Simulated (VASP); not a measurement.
# Sc (Fm-3m) in VASP: further runs

Sc is run at these levels: LDA; tasks: single point, relaxation of volume and atoms at fixed shape.

All numbers are computed with VASP 6.6.1; they aren't measurements. Logs are shortened: lines on timing, memory, paths and dates and some standing lists are left out, and cuts for length are marked.

## Step 1: The cell of the first run

It takes space group Fm-3m (No. 225, cubic). The conventional cell has a = 4.482 Å, b = 4.482 Å, c = 4.482 Å, α = 90.00°, β = 90.00°, γ = 90.00°. Within 4.2 Å of Sc (site symmetry m-3m) lie 12 Sc at 3.17 Å.

## Step 2: Single point, LDA

INCAR reads:

```
SYSTEM = Sc
  PREC = Accurate
  ENCUT = 520
  EDIFF = 1E-6
  ISMEAR = -1
  SIGMA = 0.1
  LREAL = .FALSE.
  LASPH = .TRUE.
  NELM = 100
  ALGO = Normal
  ISIF = 2
  LWAVE = .FALSE.
  LCHARG = .FALSE.
  GGA = CA
  NBANDS = 30
```

KPOINTS reads:

```
Automatic mesh
0
G
  4 4 4
  0 0 0
```

POSCAR reads:

```
Sc
1.0
    4.4819026173      0.0000000000      0.0000000000
    0.0000000000      4.4819026173      0.0000000000
    0.0000000000      0.0000000000      4.4819026173
Sc
4
Direct
    0.0000000000      0.0000000000      0.0000000000
    0.0000000000      0.5000000000      0.5000000000
    0.5000000000      0.0000000000      0.5000000000
    0.5000000000      0.5000000000      0.0000000000
```

Potentials or basis: VASP PAW LDA potentials, release 64 (Sc_sv).

Run with:

```bash
$ cat potpaw_LDA.64/Sc_sv/POTCAR > POTCAR
$ mpirun -np 1 vasp_std > vasp.out
```

OUTCAR:

```text
SYSTEM = Sc
   PREC = Accurate
   ENCUT = 520
   EDIFF = 1E-6
   ISMEAR = -1
   LREAL = .FALSE.
   LASPH = .TRUE.
   NELM = 100
   ISIF = 2
   GGA = CA

 ion  position               nearest neighbor table
   1  0.000  0.000  0.000-   2 3.17   3 3.17   4 3.17   2 3.17   3 3.17   2 3.17   4 3.17   2 3.17
                             3 3.17   4 3.17   3 3.17   4 3.17
   2  0.000  0.500  0.500-   1 3.17   3 3.17   4 3.17   1 3.17   4 3.17   1 3.17   3 3.17   1 3.17
                             3 3.17   4 3.17   4 3.17   3 3.17
   3  0.500  0.000  0.500-   1 3.17   2 3.17   4 3.17   1 3.17   4 3.17   2 3.17   4 3.17   4 3.17
                             1 3.17   2 3.17   1 3.17   2 3.17
   4  0.500  0.500  0.000-   1 3.17   2 3.17   3 3.17   2 3.17   3 3.17   1 3.17   3 3.17   3 3.17
                             1 3.17   2 3.17   2 3.17   1 3.17

  LATTYP: Found a simple cubic cell.
 ALAT       =     4.4819026173

  Lattice vectors:

 A1 = (   4.4819026173,   0.0000000000,   0.0000000000)
 A2 = (   0.0000000000,   4.4819026173,   0.0000000000)
 A3 = (   0.0000000000,   0.0000000000,   4.4819026173)

Analysis of symmetry for initial positions (statically):
=====================================================================
 Subroutine PRICEL returns following result:

  LATTYP: Found a face centered cubic cell.
 ALAT       =     4.4819026173

  Lattice vectors:

 A1 = (   2.2409513087,  -2.2409513087,   0.0000000000)
 A2 = (   2.2409513087,   0.0000000000,   2.2409513087)
 A3 = (   0.0000000000,  -2.2409513087,   2.2409513087)

   4 primitive cells build up your supercell.

 Routine SETGRP: Setting up the symmetry group for a
 simple cubic supercell.

 Subroutine GETGRP returns: Found 48 space group operations
 (whereof 48 operations were pure point group operations)
 out of a pool of 48 trial point group operations.

The static configuration has the point symmetry O_h .

Analysis of symmetry for dynamics (positions and initial velocities):
=====================================================================
 Subroutine PRICEL returns following result:

  LATTYP: Found a face centered cubic cell.
 ALAT       =     4.4819026173

  Lattice vectors:

 A1 = (   2.2409513087,  -2.2409513087,   0.0000000000)
 A2 = (   2.2409513087,   0.0000000000,   2.2409513087)
 A3 = (   0.0000000000,  -2.2409513087,   2.2409513087)

   4 primitive cells build up your supercell.

 Routine SETGRP: Setting up the symmetry group for a
 simple cubic supercell.

 Subroutine GETGRP returns: Found 48 space group operations
 (whereof 48 operations were pure point group operations)
 out of a pool of 48 trial point group operations.

The dynamic configuration has the point symmetry O_h .

 Subroutine INISYM returns: Found 48 space group operations
 (whereof 48 operations are pure point group operations),
 and found     4 'primitive' translations

----------------------------------------------------------------------------------------

                                     Primitive cell

  volume of cell :      22.5075

  direct lattice vectors                    reciprocal lattice vectors
     2.240951309 -2.240951309  0.000000000     0.223119529 -0.223119529 -0.223119529
     2.240951309  0.000000000  2.240951309     0.223119529  0.223119529  0.223119529
     0.000000000 -2.240951309  2.240951309    -0.223119529 -0.223119529  0.223119529

  length of vectors
     3.169183733  3.169183733  3.169183733     0.386454360  0.386454360  0.386454360

  position of ions in fractional coordinates (direct lattice)
     0.000000000  0.000000000  0.000000000

  ion indices of the primitive-cell ions
   primitive index   ion index
                 1           1

----------------------------------------------------------------------------------------

 KPOINTS: Automatic mesh

Automatic generation of k-mesh.
 Grid dimensions read from file:
 generate k-points for:    4    4    4

 Generating k-lattice:

  Cartesian coordinates                     Fractional coordinates (reciprocal lattice)
     0.055779882  0.000000000  0.000000000     0.250000000  0.000000000  0.000000000
     0.000000000  0.055779882  0.000000000     0.000000000  0.250000000  0.000000000
     0.000000000  0.000000000  0.055779882     0.000000000  0.000000000  0.250000000

  Length of vectors
     0.055779882  0.055779882  0.055779882

  Shift w.r.t. Gamma in fractional coordinates (k-lattice)
     0.000000000  0.000000000  0.000000000

 Subroutine IBZKPT returns following result:
 ===========================================

 Found     10 irreducible k-points:

 Following reciprocal coordinates:
            Coordinates               Weight
  0.000000  0.000000  0.000000      1.000000
  0.250000  0.000000  0.000000      6.000000
  0.500000  0.000000  0.000000      3.000000
  0.250000  0.250000  0.000000     12.000000
  0.500000  0.250000  0.000000     12.000000
  0.500000  0.500000  0.000000      3.000000
  0.250000  0.250000  0.250000      8.000000
  0.500000  0.250000  0.250000     12.000000
  0.500000  0.500000  0.250000      6.000000
  0.500000  0.500000  0.500000      1.000000
   k-points           NKPTS =     10   k-points in BZ     NKDIM =     10   number of bands    NBANDS=     30
   number of dos      NEDOS =    301   number of ions     NIONS =      4
   total plane-waves  NPLWV =  46656
   dimension x,y,z NGX =    36 NGY =   36 NGZ =   36
   dimension x,y,z NGXF=    72 NGYF=   72 NGZF=   72
   ions per type =               4
   NGX,Y,Z   is equivalent  to a cutoff of  13.35, 13.35, 13.35 a.u.
   NGXF,Y,Z  is equivalent  to a cutoff of  26.71, 26.71, 26.71 a.u.
 SYSTEM =  Sc
   PREC   = accura    normal or accurate (medium, high low for compatibility)
   ISTART =      0    job   : 0-new  1-cont  2-samecut
   ICHARG =      2    charge: 1-file 2-atom 10-const
   ISPIN  =      1    spin polarized calculation?
   LNONCOLLINEAR =      F non collinear calculations
   LSORBIT =      F    spin-orbit coupling
   LASPH  =      T    aspherical Exc in radial PAW
   ENCUT  =  520.0 eV  38.22 Ry    6.18 a.u.   8.33  8.33  8.33*2*pi/ulx,y,z
   NELM   =    100;   NELMIN=  2; NELMDL= -5     # of ELM steps
   EDIFF  = 0.1E-05   stopping-criterion for ELM
   LREAL  =      F    real-space projection
   EDIFFG = 0.1E-04   stopping-criterion for IOM
   NSW    =      0    number of steps for IOM
   IBRION =     -1    ionic relax: 0-MD 1-quasi-New 2-CG
   NFREE  =      0    steps in history (QN), initial steepest desc. (CG)
   ISIF   =      2    stress and relaxation
   ISYM   =      2    0-nonsym 1-usesym 2-fastsym
   POTIM  = 0.5000    time-step for ionic-motion
   TEBEG  =    0.0;   TEEND  =   0.0 temperature during run
   PSTRESS=    0.0 pullay stress
   NELECT =      44.0000    total number of electrons
   NUPDOWN=      -1.0000    fix difference up-down
   EMIN   =  10.00;   EMAX   =-10.00  energy-range for DOS
   EFERMI =   0.00;   METHOD = LEGACY
   ISMEAR =    -1;   SIGMA  =   0.10  broadening in eV -4-tet -1-fermi 0-gaus
   EFERMI_NEDOS =   21; number of points for ismear=-14 and -15
   IALGO  =     38    algorithm
   IMIX   =      4    mixing-type and parameters
     AMIX     =   0.40;   BMIX     =  1.00
     AMIX_MAG =   1.60;   BMIX_MAG =  1.00
  volume/ion in A,a.u.               =      22.51       151.89
  Fermi-wavevector in a.u.,A,eV,Ry     =   1.289526  2.436850 22.624806  1.662876
  Thomas-Fermi vector in A             =   2.421413
   LORBIT       =      0    0 simple, 1 ext, 2 COOP (PROOUT), +10 PAW based schemes
   GGA     = CA    functional components
   LHFCALC =     F    Hartree Fock is set to
   AEXX    =    0.0000 exact exchange contribution
   IVDW    =     0    specifies the selected vdW correction
   LEPSILON=     F    determine dielectric tensor
   LRPA    =     F    only Hartree local field effects (RPA)
 non-spin polarized calculation
  energy-cutoff  :      520.00
  volume of cell :       90.03
 maximum number of plane-waves:      2469
 NGX is ok and might be reduce to    36
   NGX = 17   NGY = 17   NGZ = 17

 number of electron      44.0000003 magnetization

 Free energy of the ion-electron system (eV)
  ---------------------------------------------------
  ext. energy  EPLUGINS =         0.00000000
  ---------------------------------------------------
  free energy    TOTEN  =       -26.84787013 eV

  energy without entropy =      -26.64213170  energy(sigma->0) =      -26.74500091

 E-fermi :   4.1008     XC(G=0): -10.5209

 val. band max:        4.0483361481   @ k =   0.5000   0.2500   0.0000
 cond. band min:       4.2995977908   @ k =   0.5000   0.0000   0.0000
 fundamental gap:      0.2512616427
 Fermi energy:         4.1007653462

 k-point     1 :       0.0000    0.0000    0.0000
  band No.  band energies     occupation
      1     -44.5413      2.00000
      2     -44.4182      2.00000
      3     -44.4182      2.00000
      4     -44.4182      2.00000
      5     -23.7459      2.00000
      6     -23.7459      2.00000
[... 22 lines left out ...]
     29       6.3994      0.00000
     30       7.2558      0.00000

 k-point     2 :       0.2500    0.0000    0.0000
  band No.  band energies     occupation
      1     -44.5233      2.00000
      2     -44.4363      2.00000
      3     -44.4181      2.00000
      4     -44.4181      2.00000
      5     -23.6995      2.00000
      6     -23.6995      2.00000
[... 22 lines left out ...]
     29       5.9703      0.00000
     30       6.7955      0.00000

 k-point     3 :       0.5000    0.0000    0.0000
  band No.  band energies     occupation
      1     -44.4798      2.00000
      2     -44.4798      2.00000
      3     -44.4180      2.00000
      4     -44.4180      2.00000
      5     -23.5863      2.00000
      6     -23.5863      2.00000
[... 220 lines left out ...]
     29       5.8772      0.00000
     30       5.8772      0.00000

 k-point    10 :       0.5000    0.5000    0.5000
  band No.  band energies     occupation
      1     -44.4484      2.00000
      2     -44.4484      2.00000
      3     -44.4484      2.00000
      4     -44.4484      2.00000
      5     -23.7834      2.00000
      6     -23.7834      2.00000
[... 22 lines left out ...]
     29       5.5782      0.00000
     30       5.5782      0.00000

------------------------ aborting loop because EDIFF is reached ----------------------------------------

  FORCE on cell =-STRESS in cart. coord.  units (eV):
  Direction    XX          YY          ZZ          XY          YZ          ZX
  --------------------------------------------------------------------------------------
  -------------------------------------------------------------------------------------
  Total        0.0076760      0.0076760      0.0076760     -0.0000000      0.0000000     -0.0000000
  in kB        0.1366030      0.1366030      0.1366030     -0.0000000      0.0000000     -0.0000000
  external PRESSURE =       0.1366030 kB  Pullay stress =       0.0000000 kB

 VOLUME and BASIS-vectors are now :
 -----------------------------------------------------------------------------
  energy-cutoff  :      520.00
  volume of cell :       90.03
      direct lattice vectors                 reciprocal lattice vectors
     4.481902617  0.000000000  0.000000000     0.223119529  0.000000000  0.000000000
     0.000000000  4.481902617  0.000000000     0.000000000  0.223119529  0.000000000
     0.000000000  0.000000000  4.481902617     0.000000000  0.000000000  0.223119529

 POSITION                                       TOTAL-FORCE (eV/Angst)
 -----------------------------------------------------------------------------------
      0.00000      0.00000      0.00000        -0.000000     -0.000000     -0.000000
      0.00000      2.24095      2.24095        -0.000000     -0.000000      0.000000
      2.24095      0.00000      2.24095        -0.000000      0.000000     -0.000000
      2.24095      2.24095      0.00000         0.000000      0.000000     -0.000000
 -----------------------------------------------------------------------------------
    total drift:                                0.000000      0.000000      0.000000

  FREE ENERGIE OF THE ION-ELECTRON SYSTEM (eV)
  ---------------------------------------------------
  free  energy   TOTEN  =       -26.8478701252 eV

  energy  without entropy=      -26.6421316954  energy(sigma->0) =      -26.74500091
```

Wall time 20 s (1 thread of AMD EPYC 7R43 (Zen 3), shared host); peak memory 0.14 GiB.

Results:

- Free energy: -26.8479 eV
- Pressure: 0.0 GPa
- Band gap on the k mesh: zero (band 22 reaches 4.59 eV, above the bottom of band 23 at 3.27 eV)

## Step 3: Relaxation of volume and atoms at fixed shape, LDA

This run uses another cell than the first one, of 24.97 Å³/atom, 1.110 times its volume.

INCAR reads:

```
SYSTEM = Sc
ALGO = Normal ; EDIFF = 1E-6
EDIFFG = -0.01 ; ENCUT = 600
IBRION = 2 ; ISIF = 8
ISMEAR = -1 ; LASPH = .True.
LCHARG = .False. ; LREAL = .False.
LWAVE = .False. ; NELM = 100
NSW = 80 ; PREC = Accurate
SIGMA = 0.1
```

KPOINTS reads:

```
k-points
0
Gamma
  4 4 4
  0 0 0
```

POSCAR reads:

```
Sc
1.0
    4.6400000000      0.0000000000      0.0000000000
    0.0000000000      4.6400000000      0.0000000000
    0.0000000000      0.0000000000      4.6400000000
Sc
4
Direct
    0.0000000000      0.0000000000      0.0000000000
    0.0000000000      0.5000000000      0.5000000000
    0.5000000000      0.0000000000      0.5000000000
    0.5000000000      0.5000000000      0.0000000000
```

Potentials or basis: VASP PAW LDA potentials, release 64 (Sc_sv).

Run with:

```bash
$ cat potpaw_LDA.64/Sc_sv/POTCAR > POTCAR
$ mpirun -np 1 vasp_std > vasp.out
```

OUTCAR:

```text
SYSTEM = Sc
   EDIFF = 1E-6
   EDIFFG = -0.01
   ENCUT = 600
   IBRION = 2
   ISIF = 8
   ISMEAR = -1
   LASPH = .True.
   LREAL = .False.
   NELM = 100
   NSW = 80
   PREC = Accurate

 ion  position               nearest neighbor table
   1  0.000  0.000  0.000-   2 3.28   3 3.28   4 3.28   2 3.28   3 3.28   2 3.28   4 3.28   2 3.28
                             3 3.28   4 3.28   3 3.28   4 3.28
   2  0.000  0.500  0.500-   1 3.28   3 3.28   4 3.28   1 3.28   4 3.28   1 3.28   3 3.28   1 3.28
                             3 3.28   4 3.28   4 3.28   3 3.28
   3  0.500  0.000  0.500-   1 3.28   2 3.28   4 3.28   1 3.28   4 3.28   2 3.28   4 3.28   4 3.28
                             1 3.28   2 3.28   1 3.28   2 3.28
   4  0.500  0.500  0.000-   1 3.28   2 3.28   3 3.28   2 3.28   3 3.28   1 3.28   3 3.28   3 3.28
                             1 3.28   2 3.28   2 3.28   1 3.28

  LATTYP: Found a simple cubic cell.
 ALAT       =     4.6400000000

  Lattice vectors:

 A1 = (   4.6400000000,   0.0000000000,   0.0000000000)
 A2 = (   0.0000000000,   4.6400000000,   0.0000000000)
 A3 = (   0.0000000000,   0.0000000000,   4.6400000000)

Analysis of symmetry for initial positions (statically):
=====================================================================
 Subroutine PRICEL returns following result:

  LATTYP: Found a face centered cubic cell.
 ALAT       =     4.6400000000
[... 163 lines left out ...]

 number of electron      43.9999989 magnetization

 Free energy of the ion-electron system (eV)
  ---------------------------------------------------
  ext. energy  EPLUGINS =         0.00000000
  ---------------------------------------------------
  free energy    TOTEN  =       -26.68376378 eV

  energy without entropy =      -26.43789722  energy(sigma->0) =      -26.56083050

------------------------ aborting loop because EDIFF is reached ----------------------------------------

  FORCE on cell =-STRESS in cart. coord.  units (eV):
  Direction    XX          YY          ZZ          XY          YZ          ZX
  --------------------------------------------------------------------------------------
  -------------------------------------------------------------------------------------
  Total       -3.1404554     -3.1404554     -3.1404554     -0.0000000     -0.0000000      0.0000000
  in kB      -50.3673693    -50.3673693    -50.3673693     -0.0000000     -0.0000000      0.0000000
  external PRESSURE =     -50.3673693 kB  Pullay stress =       0.0000000 kB
[... 63 lines left out ...]
--------------------------------------- Ionic step        3  -------------------------------------------

 number of electron      44.0000011 magnetization

 Free energy of the ion-electron system (eV)
  ---------------------------------------------------
  ext. energy  EPLUGINS =         0.00000000
  ---------------------------------------------------
  free energy    TOTEN  =       -26.84872037 eV

  energy without entropy =      -26.64292303  energy(sigma->0) =      -26.74582170

 E-fermi :   4.0958     XC(G=0): -10.5175

 val. band max:        4.0436908962   @ k =   0.5000   0.2500   0.0000
 cond. band min:       4.2943531754   @ k =   0.5000   0.0000   0.0000
 fundamental gap:      0.2506622792
 Fermi energy:         4.0958459270

 k-point     1 :       0.0000    0.0000    0.0000
  band No.  band energies     occupation
      1     -44.5482      2.00000
      2     -44.4255      2.00000
      3     -44.4255      2.00000
      4     -44.4255      2.00000
      5     -23.7522      2.00000
      6     -23.7522      2.00000
[... 310 lines left out ...]
  FREE ENERGIE OF THE ION-ELECTRON SYSTEM (eV)
  ---------------------------------------------------
  free  energy   TOTEN  =       -26.8487203742 eV

  energy  without entropy=      -26.6429230313  energy(sigma->0) =      -26.74582170

 reached required accuracy - stopping structural energy minimisation
```

Wall time 54 s (1 thread of AMD EPYC 7R43 (Zen 3), shared host); peak memory 0.17 GiB.

What came out:

| Quantity | Value |
| --- | --- |
| Free energy | -26.8487 eV |
| Relaxed volume | 22.53 Å³/atom |
| Relaxed cell | a = 4.483 Å, b = 4.483 Å, c = 4.483 Å, α = 90.00°, β = 90.00°, γ = 90.00° |
| Space group after relaxing (to 0.05 Å) | Fm-3m (No. 225) |
| Energy gained by relaxing | 41.2 meV/atom |
| Ionic steps | 3 |
| Pressure after relaxing | 0.0 GPa |
| Band gap on the k mesh | zero (band 22 reaches 4.58 eV, above the bottom of band 23 at 3.26 eV) |

The path:
```csv
step,energy change (eV),largest force (eV/Å),pressure (GPa),volume (Å³)
1,0.0000,0.0000,-5.04,99.90
2,-0.1622,0.0000,0.76,88.97
3,-0.1650,0.0000,0.01,90.10
```

Final structure:
```yaml
crystal:
  lattice:
    - [4.48307, 0.00000, 0.00000]
    - [0.00000, 4.48307, 0.00000]
    - [0.00000, 0.00000, 4.48307]
  atoms:
    - { symbol: Sc, position: [0.00000, 0.00000, 0.00000] }
    - { symbol: Sc, position: [0.00000, 0.50000, 0.50000] }
    - { symbol: Sc, position: [0.50000, 0.00000, 0.50000] }
    - { symbol: Sc, position: [0.50000, 0.50000, 0.00000] }
```

The «fundamental gap» in VASP's log is the distance between the sampled levels on either side of the Fermi energy, which even a metal has on a finite mesh.

A second look at the settings:

The output of one of the VASP runs behind these results (Sc, LDA, 4×4×4 mesh) holds a warning:

```
Your highest band is occupied at some k-points! Unless you are
performing a calculation for an insulator or semiconductor, without
unoccupied bands, you have included TOO FEW BANDS!! Please increase
the parameter NBANDS in file INCAR to ensure that the highest band
is unoccupied at all k-points. It is always recommended to include
a few unoccupied bands to accelerate the convergence of
molecular-dynamics runs (even for insulators or semiconductors),
since the presence of unoccupied bands improves wavefunction
prediction and helps to suppress 'band-crossings'.
```

With 26 bands the highest one wasn't always empty. A run without an empty band can't tell whether further states should be occupied, and if they should, its results are off.

The run was repeated with this line in the INCAR, all else as before:

```
NBANDS = 37
```

The warning no longer appears.

|  | first run | second run |
| --- | --- | --- |
| energy per atom, σ → 0 (eV) | -6.6865 | -6.6864 |
| relaxed volume per atom (Å³) | 22.53 | 22.53 |
| relaxed length of the first cell vector (Å) | 4.483 | 4.483 |

Here the values hardly move, which could only be known by checking.

Both runs used VASP 6.6.1, the later one in a build with local bug fixes. The second took 91 s on one core of an Intel Xeon Platinum 8375C, on a shared host.
